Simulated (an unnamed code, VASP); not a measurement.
**TiSeS: VASP beside the unnamed code**

One calculation is typed for both programs; each brings its own data sets. How far apart do they land? The cell is taken from a series of runs on this material, whose earlier steps may have relaxed, scaled, displaced or heated it; both programs get it as it stands.

Calculated with the unnamed code; plane waves, with VASP 6.6.1 beside it; PBEsol.

### Step 1. Set-up

The cell holds 3 atoms: 1 Ti, 1 S and 1 Se. Cell: a = 3.342 Å, b = 3.342 Å, c = 30.000 Å, α = 90.0°, β = 90.0°, γ = 120.0°. Vacuum lies along c.

### Step 2. VASP: zone-centre phonons, PBEsol

Second derivatives magnify differences that forces hide, and they need a tight electronic threshold.

Lines of VASP's logs that name or quote its potential files are left out.

Input file INCAR:

```
SYSTEM = TiSeS
PREC = Accurate
ENCUT = 500
EDIFF = 1E-08
NELM = 120
ISMEAR = 1
SIGMA = 0.2
LREAL = .FALSE.
ALGO = Normal
GGA = PS
NBANDS = 18
LASPH = .TRUE.
LORBIT = 11
LWAVE = .FALSE.
LCHARG = .FALSE.
ISIF = 2
LDIPOL = .TRUE.
IDIPOL = 3
DIPOL = 0.5 0.5 0.332
LVHAR = .TRUE.
IBRION = 8
GGA_COMPAT = .FALSE.
NELMDL = -8
KPAR = 2
```

Input file POSCAR:

```
TiSeS
1.0
    3.3417464737      0.0000000000      0.0000000000
   -1.6708732369      2.8940373392      0.0000000000
    0.0000000000      0.0000000000     30.0000000000
Ti S Se
1 1 1
Direct
    0.0000000000      0.0000000000      0.3352471061
    0.3333333333      0.6666666667      0.3812102464
    0.6666666667      0.3333333333      0.2802093142
```

Input file KPOINTS:

```
Automatic mesh
0
Gamma
15 15 1
0 0 0
```

Potentials, in the order of the species: Ti_sv, S and Se (PBE family, release 64).

Launch:

```console
> mpirun -np 2 vasp_std
```

Numbers of over 12 decimals in the logs are rounded to 6 here.

Log:

```text
[banner, memory and clock lines left out]
running    2 mpi-ranks, on    1 nodes
 distrk:  each k-point on    1 cores,    2 groups
 distr:  one band on    1 cores,    1 groups

 POSCAR found type information on POSCAR TiS Se
 POSCAR found :  3 types and       3 ions
|                                                                             |
|               ----> ADVICE to this user running VASP <----                  |
|                                                                             |
|     You enforced a specific xc type in the INCAR file but a different       |
|     [... a line on the potential file left out ...]
|     I HOPE YOU KNOW WHAT YOU ARE DOING!                                     |
|                                                                             |

 LDA part: xc-table for (Slater+PW92), standard interpolation
 POSCAR, INCAR and KPOINTS ok, starting setup
 FFT: planning ... GRIDC
 FFT: planning ... GRID_SOFT
 FFT: planning ... GRID
 WAVECAR not read
 entering main loop
       N       E                     dE             d eps       ncg     rms          rms(c)
DAV:   1     0.170562122863E+03    0.17056E+03   -0.10557E+04  1196   0.980E+02
DAV:   2     0.212311477879E+01   -0.16844E+03   -0.16409E+03  1290   0.242E+02
DAV:   3    -0.221536182550E+02   -0.24277E+02   -0.24112E+02  1676   0.849E+01
DAV:   4    -0.232112808421E+02   -0.10577E+01   -0.10557E+01  1350   0.175E+01
DAV:   5    -0.232919717527E+02   -0.80691E-01   -0.80672E-01  1500   0.387E+00
DAV:   6    -0.232930415040E+02   -0.10698E-02   -0.10697E-02  1416   0.516E-01
DAV:   7    -0.232930741262E+02   -0.32622E-04   -0.32621E-04  1494   0.812E-02
DAV:   8    -0.232930744506E+02   -0.32438E-06   -0.32445E-06  1448   0.890E-03    0.142E+01
DAV:   9    -0.214674902223E+02    0.18256E+01   -0.29947E+01  1160   0.447E+01    0.998E+00
DAV:  10    -0.206829464232E+02    0.78454E+00   -0.20040E+01  1280   0.332E+01    0.602E+00
DAV:  11    -0.202705323335E+02    0.41241E+00   -0.39623E+00  1098   0.159E+01    0.187E+00
DAV:  12    -0.202313879703E+02    0.39144E-01   -0.26787E-01  1132   0.405E+00    0.699E-01
DAV:  13    -0.202288661507E+02    0.25218E-02   -0.13607E-02  1272   0.904E-01    0.480E-01
DAV:  14    -0.202266443907E+02    0.22218E-02   -0.48780E-03  1168   0.523E-01    0.217E-01
[...]
DAV:  26    -0.202269241950E+02   -0.10689E-04   -0.47456E-07  1128   0.245E-03    0.641E-04
DAV:  27    -0.202269266013E+02   -0.24063E-05   -0.77309E-08  1198   0.178E-03    0.492E-04
DAV:  28    -0.202269289088E+02   -0.23074E-05   -0.50578E-08  1100   0.972E-04    0.226E-04
DAV:  29    -0.202269295846E+02   -0.67581E-06   -0.10303E-08  1004   0.496E-04    0.147E-04
DAV:  30    -0.202269298064E+02   -0.22177E-06   -0.39995E-09   886   0.508E-04    0.142E-04
DAV:  31    -0.202269298867E+02   -0.80314E-07   -0.53066E-10   748   0.223E-04    0.447E-05
DAV:  32    -0.202269299068E+02   -0.20128E-07    0.15361E-10   702   0.702E-05    0.318E-05
DAV:  33    -0.202269299168E+02   -0.99963E-08    0.19511E-10   674   0.549E-05
   1 F= -.20226930E+02 E0= -.20227534E+02  d E =0.181355E-02
 Linear response reoptimize wavefunctions to high precision
DAV:   1    -0.202269299195E+02   -0.26826E-08    0.23529E-10   768   0.278E-05
DAV:   2    -0.202269299195E+02    0.23647E-10    0.25814E-10   648   0.113E-05
 Linear response DOF=           6
 Linear response progress:
  Degree of freedom:   1/  6
       N       E                     dE             d eps       ncg     rms          rms(c)
RMM:   1    -0.708366500827E+00   -0.70837E+00    0.12223E+01  4071   0.133E+02
RMM:   2    -0.677898742107E+00    0.30468E-01   -0.32201E-01  7174   0.471E+00    0.238E-01
RMM:   3    -0.675424444206E+00    0.24743E-02   -0.24468E-02  8205   0.106E+00    0.121E-01
RMM:   4    -0.675489514164E+00   -0.65070E-04   -0.15375E-02  9932   0.520E-01    0.323E-02
[...]
RMM:  27    -0.755871395091E+00   -0.14424E-06    0.51113E-08  2228   0.213E-04    0.308E-06
RMM:  28    -0.755871383670E+00    0.11420E-07    0.78023E-08  2300   0.190E-04    0.326E-06
RMM:  29    -0.755871386782E+00   -0.31111E-08    0.13864E-07  2458   0.173E-04    0.613E-06
RMM:  30    -0.755871388933E+00   -0.21513E-08    0.10757E-07  2201   0.159E-04    0.874E-06
RMM:  31    -0.755871395809E+00   -0.68765E-08    0.13534E-07  2024   0.146E-04    0.119E-05
RMM:  32    -0.755871397069E+00   -0.12601E-08    0.12301E-07  1986   0.135E-04    0.152E-05
RMM:  33    -0.755871397843E+00   -0.77390E-09    0.14468E-07  2017   0.125E-04    0.170E-05
RMM:  34    -0.755871399120E+00   -0.12767E-08    0.12716E-07  2054   0.116E-04    0.189E-05
RMM:  35    -0.755871401033E+00   -0.19127E-08    0.15347E-07  1897   0.107E-04    0.217E-05
RMM:  36    -0.755871403485E+00   -0.24528E-08    0.10914E-07  2135   0.100E-04    0.225E-05
RMM:  37    -0.755871404267E+00   -0.78160E-09    0.14959E-07  1805   0.926E-05    0.249E-05
RMM:  38    -0.755871405370E+00   -0.11034E-08    0.94686E-08  1753   0.861E-05    0.262E-05
 first order change of Fermi-energy   0.11676E+01
 force on displaced ion       1 direction 3 :   0.000   0.000 -37.917
 Linear response progress:
  Degree of freedom:   3/  6
       N       E                     dE             d eps       ncg     rms          rms(c)
[...]
RMM:  17    -0.981374621956E-01   -0.73688E-08   -0.18239E-07 10865   0.357E-05    0.196E-06
RMM:  18    -0.981374696587E-01   -0.74631E-08   -0.37651E-09 10797   0.241E-05    0.131E-06
 first order change of Fermi-energy   0.34182E-03
 force on displaced ion       2 direction 1 :  -5.125   0.001   0.002
 Linear response progress:
  Degree of freedom:   4/  6
       N       E                     dE             d eps       ncg     rms          rms(c)
RMM:   1    -0.195249283766E+00   -0.19525E+00   -0.32317E-01  2092   0.313E+00
RMM:   2    -0.147224305860E+00    0.48025E-01   -0.31950E-02  1956   0.816E-01    0.320E-01
RMM:   3    -0.144619569371E+00    0.26047E-02   -0.17341E-02  1970   0.661E-01    0.354E-01
RMM:   4    -0.141801511796E+00    0.28181E-02   -0.35495E-03  1766   0.480E-01    0.938E-02
RMM:   5    -0.141812867785E+00   -0.11356E-04   -0.99089E-04  1861   0.209E-01    0.782E-02
RMM:   6    -0.141988987920E+00   -0.17612E-03   -0.47538E-04  2162   0.117E-01    0.316E-02
RMM:   7    -0.142154222738E+00   -0.16523E-03   -0.14661E-04  2369   0.573E-02    0.127E-02
RMM:   8    -0.142245426790E+00   -0.91204E-04   -0.34241E-05  2319   0.278E-02    0.460E-03
RMM:   9    -0.142288089030E+00   -0.42662E-04   -0.92716E-06  2419   0.131E-02    0.304E-03
RMM:  10    -0.142331817273E+00   -0.43728E-04   -0.14958E-05  2264   0.731E-03    0.114E-03
RMM:  11    -0.142357920242E+00   -0.26103E-04   -0.95848E-06  2251   0.438E-03    0.493E-04
RMM:  12    -0.142370642025E+00   -0.12722E-04   -0.10058E-05  2253   0.282E-03    0.282E-04
RMM:  13    -0.142377785124E+00   -0.71431E-05   -0.67977E-06  2341   0.172E-03    0.166E-04
RMM:  14    -0.142377502805E+00    0.28232E-06   -0.40710E-06  2227   0.121E-03    0.140E-04
[...]
RMM:  21    -0.142372321744E+00    0.72991E-07   -0.12173E-07  2455   0.440E-05    0.457E-06
RMM:  22    -0.142372334853E+00   -0.13109E-07   -0.11701E-07  2503   0.270E-05    0.334E-06
RMM:  23    -0.142372371593E+00   -0.36741E-07   -0.30751E-08  2450   0.184E-05    0.169E-06
RMM:  24    -0.142372410878E+00   -0.39285E-07   -0.48208E-08  2351   0.147E-05    0.752E-07
RMM:  25    -0.142372432202E+00   -0.21324E-07    0.11042E-08  2295   0.117E-05    0.367E-07
RMM:  26    -0.142372484812E+00   -0.52610E-07   -0.31146E-08  2254   0.110E-05    0.391E-07
RMM:  27    -0.142372495981E+00   -0.11169E-07   -0.78001E-09  2085   0.972E-06    0.221E-07
RMM:  28    -0.142372499143E+00   -0.31615E-08   -0.29066E-08  1984   0.935E-06    0.758E-08
 first order change of Fermi-energy  -0.10184E+01
 force on displaced ion       2 direction 3 :  -0.000   0.000  -5.046
 Linear response progress:
  Degree of freedom:   5/  6
       N       E                     dE             d eps       ncg     rms          rms(c)
RMM:   1    -0.770450901878E-01   -0.77045E-01   -0.22642E-02  9956   0.137E+00
RMM:   2    -0.718076162908E-01    0.52375E-02   -0.49827E-03  7893   0.376E-01    0.712E-02
RMM:   3    -0.721289460145E-01   -0.32133E-03   -0.13730E-03  9384   0.138E-01    0.419E-02
RMM:   4    -0.724993261535E-01   -0.37038E-03   -0.29189E-04  9287   0.767E-02    0.790E-03
RMM:   5    -0.724915183897E-01    0.78078E-05   -0.89720E-05 10064   0.342E-02    0.492E-03
RMM:   6    -0.724896114379E-01    0.19070E-05   -0.15579E-05  9880   0.152E-02    0.238E-03
RMM:   7    -0.724920408217E-01   -0.24294E-05   -0.34440E-06  9764   0.809E-03    0.198E-03
RMM:   8    -0.724942813514E-01   -0.22405E-05   -0.22062E-06  9733   0.447E-03    0.748E-04
RMM:   9    -0.724959886365E-01   -0.17073E-05    0.75821E-07 10705   0.235E-03    0.203E-04
RMM:  10    -0.724962826216E-01   -0.29399E-06    0.56958E-07 10816   0.109E-03    0.116E-04
RMM:  11    -0.724966484500E-01   -0.36583E-06    0.35202E-07 10915   0.592E-04    0.313E-05
RMM:  12    -0.724966346520E-01    0.13798E-07    0.96464E-08 11039   0.311E-04    0.200E-05
RMM:  13    -0.724966498906E-01   -0.15239E-07   -0.27771E-08 10879   0.175E-04    0.691E-06
RMM:  14    -0.724966584346E-01   -0.85440E-08   -0.95266E-09 11053   0.988E-05    0.576E-06
 first order change of Fermi-energy   0.38225E-03
 force on displaced ion       3 direction 1 :  -2.967  -0.000  -0.002
 Linear response progress:
  Degree of freedom:   6/  6
       N       E                     dE             d eps       ncg     rms          rms(c)
RMM:   1    -0.159761243609E+00   -0.15976E+00   -0.15988E-01  2029   0.275E+00
RMM:   2    -0.124797934840E+00    0.34963E-01   -0.22785E-02  1955   0.677E-01    0.248E-01
RMM:   3    -0.121379400949E+00    0.34185E-02   -0.15023E-02  1941   0.488E-01    0.208E-01
RMM:   4    -0.119247847224E+00    0.21316E-02   -0.20552E-03  1828   0.315E-01    0.109E-01
RMM:   5    -0.119234207005E+00    0.13640E-04   -0.73694E-04  2008   0.165E-01    0.543E-02
RMM:   6    -0.119372327711E+00   -0.13812E-03   -0.26854E-04  2293   0.767E-02    0.278E-02
RMM:   7    -0.119555864456E+00   -0.18354E-03   -0.76624E-05  2304   0.456E-02    0.967E-03
RMM:   8    -0.119632338564E+00   -0.76474E-04   -0.22154E-05  2468   0.227E-02    0.448E-03
RMM:   9    -0.119676069148E+00   -0.43731E-04   -0.84518E-06  2332   0.109E-02    0.311E-03
RMM:  10    -0.119736213933E+00   -0.60145E-04   -0.91060E-06  2088   0.837E-03    0.117E-03
RMM:  11    -0.119738342006E+00   -0.21281E-05   -0.10963E-05  2408   0.393E-03    0.634E-04
RMM:  12    -0.119770443279E+00   -0.32101E-04   -0.56468E-06  2153   0.345E-03    0.541E-04
RMM:  13    -0.119775029150E+00   -0.45859E-05   -0.81111E-06  2227   0.201E-03    0.216E-04
RMM:  14    -0.119777160774E+00   -0.21316E-05   -0.31494E-06  2241   0.142E-03    0.191E-04
RMM:  15    -0.119777472305E+00   -0.31153E-06   -0.36674E-06  2387   0.680E-04    0.202E-04
RMM:  16    -0.119776108660E+00    0.13636E-05   -0.88757E-07  2199   0.588E-04    0.745E-05
RMM:  17    -0.119774479183E+00    0.16295E-05   -0.10552E-06  2320   0.351E-04    0.711E-05
RMM:  18    -0.119773215999E+00    0.12632E-05   -0.33945E-07  2362   0.203E-04    0.216E-05
RMM:  19    -0.119773016173E+00    0.19983E-06   -0.46532E-07  2483   0.113E-04    0.145E-05
RMM:  20    -0.119772575599E+00    0.44057E-06   -0.22487E-07  2273   0.750E-05    0.792E-06
RMM:  21    -0.119772414292E+00    0.16131E-06   -0.14637E-07  2346   0.518E-05    0.478E-06
RMM:  22    -0.119772421942E+00   -0.76502E-08   -0.55459E-08  2478   0.299E-05    0.391E-06
 first order change of Fermi-energy  -0.69459E+00
 force on displaced ion       3 direction 3 :  -0.000   0.000  -4.443
 Linear response finished
```

Parts of OUTCAR (step 2):

```text
ion  position               nearest neighbor table
   1  0.000  0.000  0.335-   2 2.37   2 2.37   2 2.37   3 2.54   3 2.54   3 2.54
   2  0.333  0.667  0.381-   1 2.37   1 2.37   1 2.37
   3  0.667  0.333  0.280-   1 2.54   1 2.54   1 2.54

  LATTYP: Found a hexagonal cell.
 ALAT       =     3.3417464737
 C/A-ratio  =     8.9773417092

 Subroutine GETGRP returns: Found  6 space group operations
 (whereof  6 operations were pure point group operations)

The static configuration has the point symmetry C_3v.

 Found     27 irreducible k-points:

   k-points           NKPTS =     27   k-points in BZ     NKDIM =     27   number of bands    NBANDS=     18

   dimension x,y,z NGX =    24 NGY =   24 NGZ =  224
   dimension x,y,z NGXF=    48 NGYF=   48 NGZF=  448

   ENCUT  =  500.0 eV  36.75 Ry    6.06 a.u.   6.09  6.09 54.70*2*pi/ulx,y,z

   NELECT =      24.0000    total number of electrons

 k-points in reciprocal lattice and weights: Automatic mesh
   0.00000000  0.00000000  0.00000000       0.004
   0.06666667  0.00000000  0.00000000       0.027
   0.13333333  0.00000000  0.00000000       0.027
   0.20000000  0.00000000  0.00000000       0.027
   0.26666667  0.00000000  0.00000000       0.027
   0.33333333  0.00000000  0.00000000       0.027
   0.40000000  0.00000000  0.00000000       0.027
   0.46666667  0.00000000  0.00000000       0.027
   0.06666667  0.06666667  0.00000000       0.027
[...]
0.33333333  0.26666667  0.00000000       0.053
   0.33333333  0.33333333  0.00000000       0.009

 dipolmoment           0.000000      0.000000      0.005730 electrons x Angstroem

 average (electrostatic) potential at core
       1 -84.3896       2 -94.5517       3 -60.9931

  Total        1.0956810      1.0956810      0.0509939     -0.0000000     -0.0000000     -0.0000000
  in kB        6.0505635      6.0505635      0.2815980     -0.0000000     -0.0000000     -0.0000000
  external PRESSURE =       4.1275750 kB  Pullay stress =       0.0000000 kB

  energy-cutoff  :      500.00
  volume of cell :      290.13
      direct lattice vectors                 reciprocal lattice vectors
     3.341746474  0.000000000  0.000000000     0.299244724  0.172769022  0.000000000
    -1.670873237  2.894037339  0.000000000     0.000000000  0.345538043  0.000000000
     0.000000000  0.000000000 30.000000000     0.000000000  0.000000000  0.033333333

 POSITION                                       TOTAL-FORCE (eV/Angst)
 -----------------------------------------------------------------------------------
      0.00000      0.00000     10.05741         0.000000     -0.000000      0.008672
     -0.00000      1.92936     11.43631        -0.000000      0.000000      0.018751
      1.67087      0.96468      8.40628         0.000000      0.000000     -0.027423
 -----------------------------------------------------------------------------------
    total drift:                               -0.000000      0.000000     -0.000408

 Eigenvectors and eigenvalues of the dynamical matrix
 ----------------------------------------------------

   1 f  =   14.542806 THz    91.375142 2PiTHz  485.095778 cm-1    60.144184 meV
             X         Y         Z           dx          dy          dz
      0.000000  0.000000 10.057413     0.000000   -0.000000    0.958149
     -0.000000  1.929358 11.436307     0.000000    0.000000   -0.265801
      1.670873  0.964679  8.406279    -0.000000   -0.000000   -0.106301

   2 f  =    7.790533 THz    48.949362 2PiTHz  259.864207 cm-1    32.219041 meV
             X         Y         Z           dx          dy          dz
      0.000000  0.000000 10.057413     0.000000    0.000000    0.133298
     -0.000000  1.929358 11.436307    -0.000000   -0.000000    0.742872
      1.670873  0.964679  8.406279     0.000000    0.000000   -0.656028

   3 f  =    7.239998 THz    45.490250 2PiTHz  241.500344 cm-1    29.942213 meV
             X         Y         Z           dx          dy          dz
      0.000000  0.000000 10.057413    -0.444295    0.246182    0.000000
     -0.000000  1.929358 11.436307     0.742455   -0.411390    0.000000
      1.670873  0.964679  8.406279    -0.128304    0.071092   -0.000000

   4 f  =    7.239998 THz    45.490250 2PiTHz  241.500344 cm-1    29.942213 meV
             X         Y         Z           dx          dy          dz
      0.000000  0.000000 10.057413     0.246182    0.444295    0.000000
     -0.000000  1.929358 11.436307    -0.411390   -0.742455   -0.000000
      1.670873  0.964679  8.406279     0.071092    0.128304    0.000000

   5 f  =    4.094395 THz    25.725846 2PiTHz  136.574333 cm-1    16.933052 meV
             X         Y         Z           dx          dy          dz
      0.000000  0.000000 10.057413     0.581625   -0.322281   -0.000000
     -0.000000  1.929358 11.436307     0.243275   -0.134800    0.000000
      1.670873  0.964679  8.406279    -0.606318    0.335964   -0.000000

   6 f  =    4.094395 THz    25.725846 2PiTHz  136.574333 cm-1    16.933052 meV
             X         Y         Z           dx          dy          dz
      0.000000  0.000000 10.057413     0.322281    0.581625   -0.000000
     -0.000000  1.929358 11.436307     0.134800    0.243275    0.000000
      1.670873  0.964679  8.406279    -0.335964   -0.606318   -0.000000

   7 f/i=    0.008547 THz     0.053703 2PiTHz    0.285098 cm-1     0.035348 meV
             X         Y         Z           dx          dy          dz
      0.000000  0.000000 10.057413    -0.095013    0.539274    0.000000
     -0.000000  1.929358 11.436307    -0.078017    0.442809   -0.000000
      1.670873  0.964679  8.406279    -0.122446    0.694980   -0.000000

   8 f/i=    0.008547 THz     0.053703 2PiTHz    0.285098 cm-1     0.035348 meV
             X         Y         Z           dx          dy          dz
      0.000000  0.000000 10.057413    -0.539274   -0.095013   -0.000000
     -0.000000  1.929358 11.436307    -0.442809   -0.078017   -0.000000
      1.670873  0.964679  8.406279    -0.694980   -0.122446   -0.000000

   9 f/i=    5.141279 THz    32.303606 2PiTHz  171.494591 cm-1    21.262610 meV
             X         Y         Z           dx          dy          dz
      0.000000  0.000000 10.057413     0.000000    0.000000   -0.253340
     -0.000000  1.929358 11.436307     0.000000   -0.000000   -0.614403
      1.670873  0.964679  8.406279     0.000000   -0.000000   -0.747213

 ELASTIC MODULI CONTR FROM IONIC RELAXATION (kBar)
 Direction    XX          YY          ZZ          XY          YZ          ZX
 --------------------------------------------------------------------------------
 XX        -102.2235    -67.2826   -165.5454      0.0000     49.2203     -0.0000
 YY         -67.2826   -102.2235   -165.5454      0.0000    -49.2203      0.0000
 ZZ        -165.5454   -165.5454   -324.0260      0.0000      0.0000     -0.0000
 XY           0.0000      0.0000      0.0000    -17.4704      0.0000     44.9603
 YZ          49.2203    -49.2203      0.0000      0.0000   -154.7462      0.0000
 ZX          -0.0000      0.0000     -0.0000     44.9603      0.0000   -124.9229
 --------------------------------------------------------------------------------

 vacuum level on the upper side and lower side of the slab         2.249         2.142
```

This run has no spin polarisation, so a moment on Ti, if there is one, isn't seen. Energies printed during the response cycles are not total energies of the cell. The PAW data sets were made with PBE, which is usual practice but a small mismatch for other functionals.

### A fault in the set-up: the dipole correction in a response run

The input of VASP's phonon run in step 2 combines linear response (IBRION = 8) with the dipole correction (LDIPOL). VASP doesn't warn of that, but in this version the combination can spoil the modes that move atoms along the normal. The modes show it: a free slab can be moved in any direction at no cost, so three of them must be zero, yet only two lie within 10 cm⁻¹ of zero.

The rerun leaves the dipole correction out. Changes to INCAR:

```diff
-LDIPOL = .TRUE.
-IDIPOL = 3
-DIPOL = 0.5 0.5 0.332
-LVHAR = .TRUE.
```

VASP rounds the bands to 24 for these ranks. The runs of the test:

| run | LDIPOL |
| --- | --- |
| first run | on |
| rerun | off |
| finite displacements | on |

The modes in cm⁻¹, with imaginary ones negative and each column sorted, so that a row need not be the same vibration throughout:

| no. | first run | rerun | finite displacements |
| --- | --- | --- | --- |
| 1 | -171.5 | -0.3 | -0.3 |
| 2 | -0.3 | -0.3 | -0.3 |
| 3 | -0.3 | -0.1 | -0.1 |
| 4 | 136.6 | 136.5 | 136.4 |
| 5 | 136.6 | 136.5 | 136.4 |
| 6 | 241.5 | 241.5 | 241.5 |
| 7 | 241.5 | 241.5 | 241.5 |
| 8 | 259.9 | 251.3 | 251.2 |
| 9 | 485.1 | 389.1 | 389.3 |

Finite displacements (IBRION = 6) are an independent check, and do work with the dipole correction. Row by row, the rerun and that check differ by at most 0.2 cm⁻¹. The first run was on 2 MPI ranks of AMD EPYC 7R43 (Zen 3), shared host. The new runs used another build of VASP 6.6.1, on 16 MPI ranks of AMD EPYC (Zen 4) in a virtual machine, shared host.

Row by row, the first run and the rerun differ most at no. 1 (-171.5 against -0.3 cm⁻¹), no. 8 (259.9 against 251.3 cm⁻¹) and no. 9 (485.1 against 389.1 cm⁻¹). The new values replace the first ones. The other numbers above are still those of the first settings.

[end of part 1 of 2]

[Lines on the potential files, build, host, timing and source positions are cut from VASP's logs without a mark.]

[Logs are printed without paths, hosts, clocks, repeated set-up lines and the standing remarks that a program may print on its own settings, such as how far it seeks lower states.]

[Hosts, paths, dates, database ids (printed as entryN), source tags and the programs' standing remarks are cut or masked in the printed files.]

[VASP runs that did not converge can be left out without a line of their own.]
